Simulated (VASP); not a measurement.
# Dynamics of NbP at finite temperature, part 4 of 5

Aim: follow NbP in time and read averages from the run. The start is a computed cell from the Materials Project.

VASP 6.6.1; PBE; plane waves and PAW (Nb_pv, P).

So far. Step 2 (Relax the host): The run ended after 4 ionic steps, 0.000 eV below its first step, once forces and stress met EDIFFG = -0.02.

### Step 4. Molecular dynamics, ensemble nve, n steps 120

The input, INCAR:

```
SYSTEM = NbP
PREC = Normal
ENCUT = 220
EDIFF = 1E-04
NELM = 120
ISMEAR = -1
SIGMA = 0.1379
LREAL = Auto
ALGO = VeryFast
GGA = PE
NBANDS = 152
LASPH = .TRUE.
LWAVE = .FALSE.
LCHARG = .FALSE.
KPAR = 4
IBRION = 0
NSW = 120
POTIM = 2
TEBEG = 1600
TEEND = 1600
ISYM = 0
ISIF = 2
NELMIN = 4
MAXMIX = 40
NBLOCK = 1
RANDOM_SEED = 158117 0 0
NWRITE = 1
MDALGO = 1
ANDERSEN_PROB = 0
```

The input, POSCAR:

```
NbP
   1.00000000000000
     5.0305026219000002   -1.6768342073000000   -5.7322501941999997
    -1.6768342073000000    5.0305026219000002   -5.7322501941999997
    -3.3536684146000000   -3.3536684146000000   34.3935011652000000
  Nb              P
    16    16
Direct
     0.6694645462826361    0.4094560025110245    0.2652993734596396
     0.1091778407930421    0.8879031155671497    0.2411221977028880
     0.1728797573290544    0.4436605230145954    0.5192229330848708
     0.6229582660277416    0.8732246123496349    0.5014695507789737
     0.6323434594233851    0.3772047644849694    0.7514587314689722
     0.1371140878378005    0.8788564699870295    0.7508303619492310
     0.1263040830849958    0.4024981542088034    0.0026310542943189
     0.6921379268525990    0.9652293072042945    0.0286509035643901
     0.3223714312166828    0.3226772106994282    0.2719620662529167
     0.7459656712934325    0.8012667791933229    0.2555114608804213
     0.7613981421963212    0.2753957134437979    0.5126568955186964
     0.3117053711267229    0.8297942608142809    0.5223688597478773
     0.2203761867957202    0.2591682647799083    0.7451878117877678
     0.7636001518668808    0.8012332665157569    0.7557150366897143
     0.7697305821635715    0.2588855395943381   -0.0017001059417118
     0.2755806968879947    0.7595294833200119   -0.0045473681163026
     0.5070216539316782    0.7760934900141250    0.3245043040399056
     0.9353449261147317    0.1919557778720252    0.2972454932494107
     0.9709794682048560    0.7210475189610962    0.5660235728624941
     0.4081632274283029    0.2005303303857154    0.5481643929117695
     0.4564860919529152    0.7037869217482877    0.8042795802769748
     0.9618256814015839    0.2275460647851661    0.8046009989607429
     0.9129805098804532    0.7058217743720773    0.0446963769791231
     0.3953031842205670    0.1733830395015845    0.0373181294338070
     0.0231440155816426   -0.0004854427359553    0.0264429282880980
     0.5783809524434420    0.5808172285596118    0.0525844749997924
     0.5619760060898891    0.0854383974204484    0.2955357543635236
     0.0837687395424595    0.5784651440184774    0.3023317657184244
     0.0763749318041565    0.0534211117625895    0.5537454288527311
     0.5360589083600806    0.5634625761562411    0.5455209435835114
     0.5671127560121237    0.0768771933559069    0.7973246759377715
     0.0696846503422899    0.5747501827430138    0.8038307715157916

  0.80447969E-03 -0.45374472E-02 -0.47694299E-02
  0.19751384E-02  0.11217536E-02 -0.14312380E-02
 -0.80624314E-03  0.77823673E-02  0.69577026E-02
  0.10117458E-02  0.22322132E-02  0.15644663E-04
 -0.55010873E-02 -0.25188789E-03  0.60014992E-02
  0.37193597E-02  0.28079937E-02  0.37972679E-02
 -0.28033277E-02 -0.96483756E-03  0.79427808E-02
 -0.16742105E-02  0.24502215E-03 -0.97318158E-03
 -0.22946128E-02  0.39637391E-02 -0.17314518E-02
  0.86384247E-02  0.31115894E-02  0.60089175E-03
  0.30727488E-03  0.15190954E-02  0.51980164E-02
 -0.74197842E-02  0.21275382E-03 -0.24487842E-02
 -0.21004523E-02 -0.49871792E-02 -0.35551953E-02
  0.35749732E-02 -0.14914830E-03  0.42702199E-02
  0.59525474E-02  0.55853990E-02  0.21734056E-03
  0.26407711E-02  0.28909079E-02  0.12276788E-02
 -0.10334358E-02 -0.81451431E-02  0.74436403E-02
  0.19409825E-02 -0.19729790E-03  0.14155788E-02
 -0.10873731E-01  0.26398465E-02  0.41623018E-02
  0.10754829E-01  0.56349557E-03 -0.69385774E-02
  0.49399523E-03  0.37672848E-02 -0.41046491E-03
  0.64327312E-04  0.46912626E-02  0.11203272E-02
 -0.31516319E-02  0.20782654E-02 -0.87717051E-03
 -0.69971398E-03 -0.10983228E-02 -0.75948590E-02
 -0.69766132E-02 -0.33184657E-02  0.93755883E-02
  0.16363755E-01  0.87926233E-02 -0.11945061E-02
  0.12009849E-02 -0.50820415E-02 -0.42968863E-02
 -0.68948712E-02  0.73625709E-02  0.42010436E-02
  0.68016705E-02  0.35740745E-02 -0.43615862E-02
 -0.45497666E-02  0.15768664E-02 -0.13412995E-01
  0.52754411E-02  0.14408027E-02 -0.38194918E-02
 -0.16780858E-01  0.22713149E-02 -0.50964857E-02

           1
   2.00000000000000
  0.10000000E+01  0.00000000E+00  0.00000000E+00  0.00000000E+00
  0.66817531E+00  0.40657391E+00  0.26432681E+00
  0.11056538E+00  0.88903619E+00  0.24145907E+00
  0.17532639E+00  0.44866811E+00  0.52086990E+00
  0.62422860E+00  0.87485887E+00  0.50195456E+00
  0.62951120E+00  0.37593771E+00  0.75112450E+00
  0.14050068E+00  0.88197131E+00  0.75213475E+00
  0.12503740E+00  0.40177968E+00  0.27620720E-02
  0.69112767E+00  0.96479132E+00  0.28352939E-01
  0.32203390E+00  0.32420580E+00  0.27205989E+00
  0.75209753E+00  0.80575064E+00  0.25731569E+00
  0.76248776E+00  0.27684667E+00  0.51338259E+00
  0.30713034E+00  0.82749510E+00  0.52108076E+00
  0.21732637E+00  0.25525768E+00  0.74382101E+00
  0.76606013E+00  0.80258278E+00  0.75659827E+00
  0.77496487E+00  0.26401035E+00  0.39049604E-04
  0.27812465E+00  0.76214802E+00  0.99638444E+00
  0.50462590E+00  0.77157716E+00  0.32378514E+00
  0.93656710E+00  0.19254036E+00  0.29762893E+00
  0.96564500E+00  0.71974254E+00  0.56515904E+00
  0.41413980E+00  0.20346804E+00  0.54924662E+00
  0.45786822E+00  0.70614508E+00  0.80487909E+00
  0.96336061E+00  0.23046066E+00  0.80540773E+00
  0.91164418E+00  0.70604490E+00  0.44459836E-01
  0.39389594E+00  0.17185693E+00  0.36387592E-01
  0.18811719E-01  0.99627305E+00  0.25725823E-01
  0.59065727E+00  0.59083598E+00  0.56230859E-01
  0.56080206E+00  0.82390973E-01  0.29458233E+00
  0.82218719E-01  0.58116642E+00  0.30276793E+00
  0.81116467E-01  0.57200239E-01  0.55491191E+00
  0.53264583E+00  0.56187635E+00  0.54390775E+00
  0.57035529E+00  0.78976311E-01  0.79799285E+00
  0.59909904E-01  0.57065643E+00  0.80122299E+00
  0.00000000E+00  0.00000000E+00  0.00000000E+00
  0.00000000E+00  0.00000000E+00  0.00000000E+00
  0.00000000E+00  0.00000000E+00  0.00000000E+00
  0.00000000E+00  0.00000000E+00  0.00000000E+00
  0.00000000E+00  0.00000000E+00  0.00000000E+00
  0.00000000E+00  0.00000000E+00  0.00000000E+00
  0.00000000E+00  0.00000000E+00  0.00000000E+00
  0.00000000E+00  0.00000000E+00  0.00000000E+00
  0.00000000E+00  0.00000000E+00  0.00000000E+00
  0.00000000E+00  0.00000000E+00  0.00000000E+00
  0.00000000E+00  0.00000000E+00  0.00000000E+00
  0.00000000E+00  0.00000000E+00  0.00000000E+00
  0.00000000E+00  0.00000000E+00  0.00000000E+00
  0.00000000E+00  0.00000000E+00  0.00000000E+00
  0.00000000E+00  0.00000000E+00  0.00000000E+00
  0.00000000E+00  0.00000000E+00  0.00000000E+00
  0.00000000E+00  0.00000000E+00  0.00000000E+00
  0.00000000E+00  0.00000000E+00  0.00000000E+00
  0.00000000E+00  0.00000000E+00  0.00000000E+00
  0.00000000E+00  0.00000000E+00  0.00000000E+00
  0.00000000E+00  0.00000000E+00  0.00000000E+00
  0.00000000E+00  0.00000000E+00  0.00000000E+00
  0.00000000E+00  0.00000000E+00  0.00000000E+00
  0.00000000E+00  0.00000000E+00  0.00000000E+00
  0.00000000E+00  0.00000000E+00  0.00000000E+00
  0.00000000E+00  0.00000000E+00  0.00000000E+00
  0.00000000E+00  0.00000000E+00  0.00000000E+00
  0.00000000E+00  0.00000000E+00  0.00000000E+00
  0.00000000E+00  0.00000000E+00  0.00000000E+00
  0.00000000E+00  0.00000000E+00  0.00000000E+00
  0.00000000E+00  0.00000000E+00  0.00000000E+00
  0.00000000E+00  0.00000000E+00  0.00000000E+00
  0.00000000E+00  0.00000000E+00  0.00000000E+00
  0.00000000E+00  0.00000000E+00  0.00000000E+00
  0.00000000E+00  0.00000000E+00  0.00000000E+00
  0.00000000E+00  0.00000000E+00  0.00000000E+00
  0.00000000E+00  0.00000000E+00  0.00000000E+00
  0.00000000E+00  0.00000000E+00  0.00000000E+00
  0.00000000E+00  0.00000000E+00  0.00000000E+00
  0.00000000E+00  0.00000000E+00  0.00000000E+00
  0.00000000E+00  0.00000000E+00  0.00000000E+00
  0.00000000E+00  0.00000000E+00  0.00000000E+00
  0.00000000E+00  0.00000000E+00  0.00000000E+00
  0.00000000E+00  0.00000000E+00  0.00000000E+00
  0.00000000E+00  0.00000000E+00  0.00000000E+00
  0.00000000E+00  0.00000000E+00  0.00000000E+00
  0.00000000E+00  0.00000000E+00  0.00000000E+00
  0.00000000E+00  0.00000000E+00  0.00000000E+00
  0.00000000E+00  0.00000000E+00  0.00000000E+00
  0.00000000E+00  0.00000000E+00  0.00000000E+00
  0.00000000E+00  0.00000000E+00  0.00000000E+00
  0.00000000E+00  0.00000000E+00  0.00000000E+00
  0.00000000E+00  0.00000000E+00  0.00000000E+00
  0.00000000E+00  0.00000000E+00  0.00000000E+00
  0.00000000E+00  0.00000000E+00  0.00000000E+00
  0.00000000E+00  0.00000000E+00  0.00000000E+00
  0.00000000E+00  0.00000000E+00  0.00000000E+00
  0.00000000E+00  0.00000000E+00  0.00000000E+00
  0.00000000E+00  0.00000000E+00  0.00000000E+00
  0.00000000E+00  0.00000000E+00  0.00000000E+00
  0.00000000E+00  0.00000000E+00  0.00000000E+00
  0.00000000E+00  0.00000000E+00  0.00000000E+00
  0.00000000E+00  0.00000000E+00  0.00000000E+00
  0.00000000E+00  0.00000000E+00  0.00000000E+00
```

The input, KPOINTS:

```
Automatic mesh
0
Gamma
2 2 2
0 0 0
```

The projector-augmented-wave data sets are Nb_pv and P (PBE family, release 64).

Started as:

```console
$ mpirun -np 4 vasp_std
```

The log of the run:

```text
[banner, memory and clock lines left out]
running    4 mpi-ranks, on    1 nodes
 distrk:  each k-point on    1 cores,    4 groups
 distr:  one band on    1 cores,    1 groups

 POSCAR found type information on POSCAR NbP
 POSCAR found :  2 types and      32 ions
 LDA part: xc-table for (Slater+PW92), standard interpolation
|                                                                             |
|           W    W    AA    RRRRR   N    N  II  N    N   GGGG   !!!           |
|           W    W   A  A   R    R  NN   N  II  NN   N  G    G  !!!           |
|           W    W  A    A  R    R  N N  N  II  N N  N  G       !!!           |
|           W WW W  AAAAAA  RRRRR   N  N N  II  N  N N  G  GGG   !            |
|           WW  WW  A    A  R   R   N   NN  II  N   NN  G    G                |
|           W    W  A    A  R    R  N    N  II  N    N   GGGG   !!!           |
|                                                                             |
|     The initial velocities result in a center-of-mass drift but there       |
|     must be no drift. The drift will be removed!                            |
|                                                                             |

 POSCAR, INCAR and KPOINTS ok, starting setup
 FFT: planning ... GRIDC
 FFT: planning ... GRID_SOFT
 FFT: planning ... GRID
 WAVECAR not read
 prediction of wavefunctions initialized - no I/O
 entering main loop
       N       E                     dE             d eps       ncg     rms          rms(c)
RMM:   1     0.520587640822E+02    0.52059E+02   -0.88838E+04  1216   0.862E+02
RMM:   2    -0.344534650263E+03   -0.39659E+03   -0.21782E+04  1216   0.360E+02
RMM:   3    -0.447238523680E+02    0.29981E+03   -0.32900E+03  1216   0.297E+02
RMM:   4    -0.147433478325E+03   -0.10271E+03   -0.10931E+03  1216   0.113E+02
RMM:   5    -0.201403592398E+03   -0.53970E+02   -0.51149E+02  1216   0.842E+01
RMM:   6    -0.232910956409E+03   -0.31507E+02   -0.30927E+02  1216   0.522E+01
RMM:   7    -0.252198239491E+03   -0.19287E+02   -0.18512E+02  1216   0.456E+01
RMM:   8    -0.264580591414E+03   -0.12382E+02   -0.12206E+02  1216   0.297E+01
RMM:   9    -0.284294876477E+03   -0.19714E+02   -0.19400E+02  3284   0.277E+01
RMM:  10    -0.289657236836E+03   -0.53624E+01   -0.53685E+01  3278   0.780E+00
RMM:  11    -0.290967344915E+03   -0.13101E+01   -0.11775E+01  3719   0.352E+00
RMM:  12    -0.291413917393E+03   -0.44657E+00   -0.41192E+00  2938   0.154E+00    0.106E+02
RMM:  13    -0.271816918307E+03    0.19597E+02   -0.81328E+01  4160   0.205E+01    0.411E+01
RMM:  14    -0.273054985926E+03   -0.12381E+01   -0.30586E+01  3650   0.919E+00    0.144E+01
[...]
RMM:  28    -0.272677018902E+03   -0.65554E-03   -0.63680E-03  1600   0.324E-02    0.450E-02
RMM:  29    -0.272677529467E+03   -0.51057E-03   -0.49049E-03  1322   0.243E-02    0.466E-02
RMM:  30    -0.272677878785E+03   -0.34932E-03   -0.34889E-03  1265   0.232E-02    0.350E-02
RMM:  31    -0.272678159248E+03   -0.28046E-03   -0.27834E-03  1411   0.178E-02    0.306E-02
RMM:  32    -0.272678355494E+03   -0.19625E-03   -0.19045E-03  1226   0.167E-02    0.361E-02
RMM:  33    -0.272678516221E+03   -0.16073E-03   -0.15600E-03  1129   0.160E-02    0.331E-02
RMM:  34    -0.272678643230E+03   -0.12701E-03   -0.12204E-03   837   0.123E-02    0.255E-02
RMM:  35    -0.272678732035E+03   -0.88804E-04   -0.85404E-04   792   0.111E-02
      1 T=  1516. E= -.26660476E+03 F= -.27267873E+03 E0= -.27229604E+03  EK= 0.60740E+01 SP= 0.00E+00 SK= 0.00E+00
[... from here on, the cycles between the ionic steps are left out ...]
      2 T=  1523. E= -.26661150E+03 F= -.27271474E+03 E0= -.27233079E+03  EK= 0.61032E+01 SP= 0.00E+00 SK= 0.00E+00
      4 T=  1556. E= -.26660599E+03 F= -.27284239E+03 E0= -.27246363E+03  EK= 0.62364E+01 SP= 0.00E+00 SK= 0.00E+00
      7 T=  1623. E= -.26661010E+03 F= -.27311226E+03 E0= -.27273920E+03  EK= 0.65022E+01 SP= 0.00E+00 SK= 0.00E+00
     10 T=  1612. E= -.26661192E+03 F= -.27306969E+03 E0= -.27269763E+03  EK= 0.64578E+01 SP= 0.00E+00 SK= 0.00E+00
     13 T=  1468. E= -.26661007E+03 F= -.27249220E+03 E0= -.27211638E+03  EK= 0.58821E+01 SP= 0.00E+00 SK= 0.00E+00
     16 T=  1274. E= -.26660582E+03 F= -.27170961E+03 E0= -.27132969E+03  EK= 0.51038E+01 SP= 0.00E+00 SK= 0.00E+00
     19 T=  1186. E= -.26660325E+03 F= -.27135597E+03 E0= -.27097468E+03  EK= 0.47527E+01 SP= 0.00E+00 SK= 0.00E+00
     22 T=  1306. E= -.26660616E+03 F= -.27183766E+03 E0= -.27145903E+03  EK= 0.52315E+01 SP= 0.00E+00 SK= 0.00E+00
     25 T=  1551. E= -.26661354E+03 F= -.27283012E+03 E0= -.27245658E+03  EK= 0.62166E+01 SP= 0.00E+00 SK= 0.00E+00
     28 T=  1715. E= -.26661763E+03 F= -.27349095E+03 E0= -.27312365E+03  EK= 0.68733E+01 SP= 0.00E+00 SK= 0.00E+00
     31 T=  1696. E= -.26661544E+03 F= -.27341210E+03 E0= -.27305426E+03  EK= 0.67967E+01 SP= 0.00E+00 SK= 0.00E+00
     34 T=  1584. E= -.26661200E+03 F= -.27295784E+03 E0= -.27261045E+03  EK= 0.63458E+01 SP= 0.00E+00 SK= 0.00E+00
     37 T=  1519. E= -.26661188E+03 F= -.27269857E+03 E0= -.27235726E+03  EK= 0.60867E+01 SP= 0.00E+00 SK= 0.00E+00
     40 T=  1533. E= -.26661544E+03 F= -.27275864E+03 E0= -.27241552E+03  EK= 0.61432E+01 SP= 0.00E+00 SK= 0.00E+00
     43 T=  1552. E= -.26661807E+03 F= -.27283606E+03 E0= -.27248350E+03  EK= 0.62180E+01 SP= 0.00E+00 SK= 0.00E+00
     46 T=  1526. E= -.26661784E+03 F= -.27273076E+03 E0= -.27236615E+03  EK= 0.61129E+01 SP= 0.00E+00 SK= 0.00E+00
     49 T=  1487. E= -.26661722E+03 F= -.27257669E+03 E0= -.27220218E+03  EK= 0.59595E+01 SP= 0.00E+00 SK= 0.00E+00
     52 T=  1488. E= -.26661799E+03 F= -.27258144E+03 E0= -.27220304E+03  EK= 0.59634E+01 SP= 0.00E+00 SK= 0.00E+00
     55 T=  1530. E= -.26662071E+03 F= -.27274986E+03 E0= -.27237222E+03  EK= 0.61291E+01 SP= 0.00E+00 SK= 0.00E+00
     58 T=  1555. E= -.26662396E+03 F= -.27285316E+03 E0= -.27247673E+03  EK= 0.62292E+01 SP= 0.00E+00 SK= 0.00E+00
     61 T=  1484. E= -.26662613E+03 F= -.27257138E+03 E0= -.27219470E+03  EK= 0.59453E+01 SP= 0.00E+00 SK= 0.00E+00
     64 T=  1292. E= -.26662376E+03 F= -.27180219E+03 E0= -.27142383E+03  EK= 0.51784E+01 SP= 0.00E+00 SK= 0.00E+00
     67 T=  1095. E= -.26661882E+03 F= -.27100823E+03 E0= -.27062733E+03  EK= 0.43894E+01 SP= 0.00E+00 SK= 0.00E+00
     70 T=  1079. E= -.26661837E+03 F= -.27094145E+03 E0= -.27056061E+03  EK= 0.43231E+01 SP= 0.00E+00 SK= 0.00E+00
     73 T=  1286. E= -.26662406E+03 F= -.27177621E+03 E0= -.27140114E+03  EK= 0.51521E+01 SP= 0.00E+00 SK= 0.00E+00
     76 T=  1569. E= -.26663008E+03 F= -.27291741E+03 E0= -.27255087E+03  EK= 0.62873E+01 SP= 0.00E+00 SK= 0.00E+00
     79 T=  1766. E= -.26663208E+03 F= -.27370675E+03 E0= -.27334651E+03  EK= 0.70747E+01 SP= 0.00E+00 SK= 0.00E+00
     82 T=  1825. E= -.26663192E+03 F= -.27394423E+03 E0= -.27358815E+03  EK= 0.73123E+01 SP= 0.00E+00 SK= 0.00E+00
     85 T=  1781. E= -.26663185E+03 F= -.27376657E+03 E0= -.27341560E+03  EK= 0.71347E+01 SP= 0.00E+00 SK= 0.00E+00
     88 T=  1679. E= -.26663154E+03 F= -.27335780E+03 E0= -.27300981E+03  EK= 0.67263E+01 SP= 0.00E+00 SK= 0.00E+00
     91 T=  1568. E= -.26663123E+03 F= -.27291522E+03 E0= -.27256323E+03  EK= 0.62840E+01 SP= 0.00E+00 SK= 0.00E+00
     94 T=  1494. E= -.26663258E+03 F= -.27261771E+03 E0= -.27225589E+03  EK= 0.59851E+01 SP= 0.00E+00 SK= 0.00E+00
     97 T=  1449. E= -.26663515E+03 F= -.27244186E+03 E0= -.27207029E+03  EK= 0.58067E+01 SP= 0.00E+00 SK= 0.00E+00
    100 T=  1396. E= -.26663576E+03 F= -.27222777E+03 E0= -.27185141E+03  EK= 0.55920E+01 SP= 0.00E+00 SK= 0.00E+00
    103 T=  1345. E= -.26663516E+03 F= -.27202620E+03 E0= -.27165051E+03  EK= 0.53910E+01 SP= 0.00E+00 SK= 0.00E+00
    106 T=  1347. E= -.26663636E+03 F= -.27203484E+03 E0= -.27166235E+03  EK= 0.53985E+01 SP= 0.00E+00 SK= 0.00E+00
    109 T=  1397. E= -.26663856E+03 F= -.27223758E+03 E0= -.27186557E+03  EK= 0.55990E+01 SP= 0.00E+00 SK= 0.00E+00
    112 T=  1455. E= -.26664053E+03 F= -.27247266E+03 E0= -.27209685E+03  EK= 0.58321E+01 SP= 0.00E+00 SK= 0.00E+00
    115 T=  1490. E= -.26664249E+03 F= -.27261202E+03 E0= -.27223258E+03  EK= 0.59695E+01 SP= 0.00E+00 SK= 0.00E+00
    118 T=  1473. E= -.26664410E+03 F= -.27254493E+03 E0= -.27216563E+03  EK= 0.59008E+01 SP= 0.00E+00 SK= 0.00E+00
    119 T=  1454. E= -.26664420E+03 F= -.27246900E+03 E0= -.27209123E+03  EK= 0.58248E+01 SP= 0.00E+00 SK= 0.00E+00
Information: wavefunction orthogonal band  138  0.8632
Information: wavefunction orthogonal band  148  0.8815
 bond charge predicted
 prediction of wavefunctions
       N       E                     dE             d eps       ncg     rms          rms(c)
RMM:   1    -0.272359875161E+03    0.10903E+00   -0.28824E-01  3364   0.124E+00    0.713E-02
RMM:   2    -0.272367440633E+03   -0.75655E-02   -0.76475E-02  3431   0.732E-01    0.241E-02
RMM:   3    -0.272369799477E+03   -0.23588E-02   -0.23403E-02  3746   0.279E-01    0.178E-02
RMM:   4    -0.272370626089E+03   -0.82661E-03   -0.82301E-03  2712   0.101E-01    0.131E-02
RMM:   5    -0.272370991437E+03   -0.36535E-03   -0.36100E-03  2390   0.615E-02    0.787E-03
RMM:   6    -0.272371245664E+03   -0.25423E-03   -0.25852E-03  2236   0.420E-02    0.496E-03
RMM:   7    -0.272371369140E+03   -0.12348E-03   -0.12239E-03  1917   0.309E-02    0.394E-03
RMM:   8    -0.272371456669E+03   -0.87528E-04   -0.90531E-04  1408   0.226E-02
    120 T=  1429. E= -.26664416E+03 F= -.27237146E+03 E0= -.27199596E+03  EK= 0.57273E+01 SP= 0.00E+00 SK= 0.00E+00
Information: wavefunction orthogonal band  139  0.8739
Information: wavefunction orthogonal band  145  0.8856
Information: wavefunction orthogonal band  140  0.8998
Information: wavefunction orthogonal band  144  0.8915
 bond charge predicted
 prediction of wavefunctions
 wavefunctions rotated
```

Wall time 1.6 h (4 MPI ranks of Intel Xeon 6975P-C (Granite Rapids), shared host); peak memory 2.5 GiB.

### A check: the k mesh of a metal's dynamics

The dynamics in step 4 has a 2×2×2 mesh on 32 atoms. A supercell needs fewer k points than a small cell, but a metal's forces depend on its Fermi surface, which so few points may not resolve. VASP doesn't warn of that. Single points on the positions of the run's POSCAR and of its CONTCAR, with a tighter EDIFF, measure it:

| k mesh | r.m.s. force error at CONTCAR (meV/Å) | energy at CONTCAR less that at POSCAR (meV/atom) | wall time |
| --- | --- | --- | --- |
| 2×2×2 | 24.4 | 9.3 | 5.9 min on 4 ranks, 2 runs |
| 3×3×3 | 3.7 | 9.6 | 17 min on 4 ranks, 2 runs |
| 4×4×4 | 0.8 | 9.3 | 10 min on 8 ranks, 2 runs |
| 5×5×5 | 0.2 | 9.3 | 27 min on 8 ranks, 2 runs |
| 6×6×6 | reference | 9.3 | 33 min on 16 ranks, 2 runs |

On the first mesh the force components are off by 24 meV/Å (1.7 % of the r.m.s. force), and the energy difference by 0.0 meV/atom. On 4×4×4 those errors are 0.78 meV/Å (0.055 % of the r.m.s. force) and 0.0 meV/atom.

Below, "first run" is the dynamics in step 4. The rerun repeats the dynamics from the same start on the 4×4×4 mesh. Changes from the first run's INCAR to the rerun's:

```diff
-KPAR = 4
+KPAR = 32
```

The rerun's KPOINTS:

```
Automatic mesh
0
Gamma
4 4 4
0 0 0
```

KPAR sets how the ranks divide the work, and VASP may round the number of bands up to suit it. The runs side by side (means are over each run's second half):

| run | k mesh | mean temperature (K) | mean potential energy above the first step (meV/atom) | r.m.s. displacement at the end, less the common drift (Å) | wall time |
| --- | --- | --- | --- | --- | --- |
| first run | 2×2×2 | 1462 | 5.9 | 0.26 | 1.6 h on 4 ranks |
| the same again | 2×2×2 | 1462 | 5.9 | 0.26 | 65 min on 16 ranks |
| rerun | 4×4×4 | 1464 | 5.6 | 0.26 | 2.2 h on 32 ranks |

The first run was on 4 MPI ranks of Intel Xeon 6975P-C (Granite Rapids), shared host. The later ones used another build of VASP 6.6.1, on AMD EPYC (Zen 3, Zen 4 and Zen 5) in virtual machines on shared hosts, so their times compare only roughly.

The mean temperature goes from 1462 to 1464 K, the mean potential energy above the first step goes from 5.9 to 5.6 meV/atom and the r.m.s. displacement at the end, less the common drift stays at 0.26 Å. Values from runs this short scatter by chance, so the single points are the cleaner test. By them the first mesh's error is small beside the scatter of so short a run.

(Part 4 of 5 ends here.)

[Lines on the potential files, build, host, timing and source positions are cut from VASP's logs without a mark.]

[Logs are printed without paths, hosts, clocks, repeated set-up lines and the standing remarks that a program may print on its own settings, such as how far it seeks lower states.]

[Hosts, paths, dates, database ids (printed as entryN), source tags and the programs' standing remarks are cut or masked in the printed files.]

[Runs that stopped without an error message from VASP are left out.]
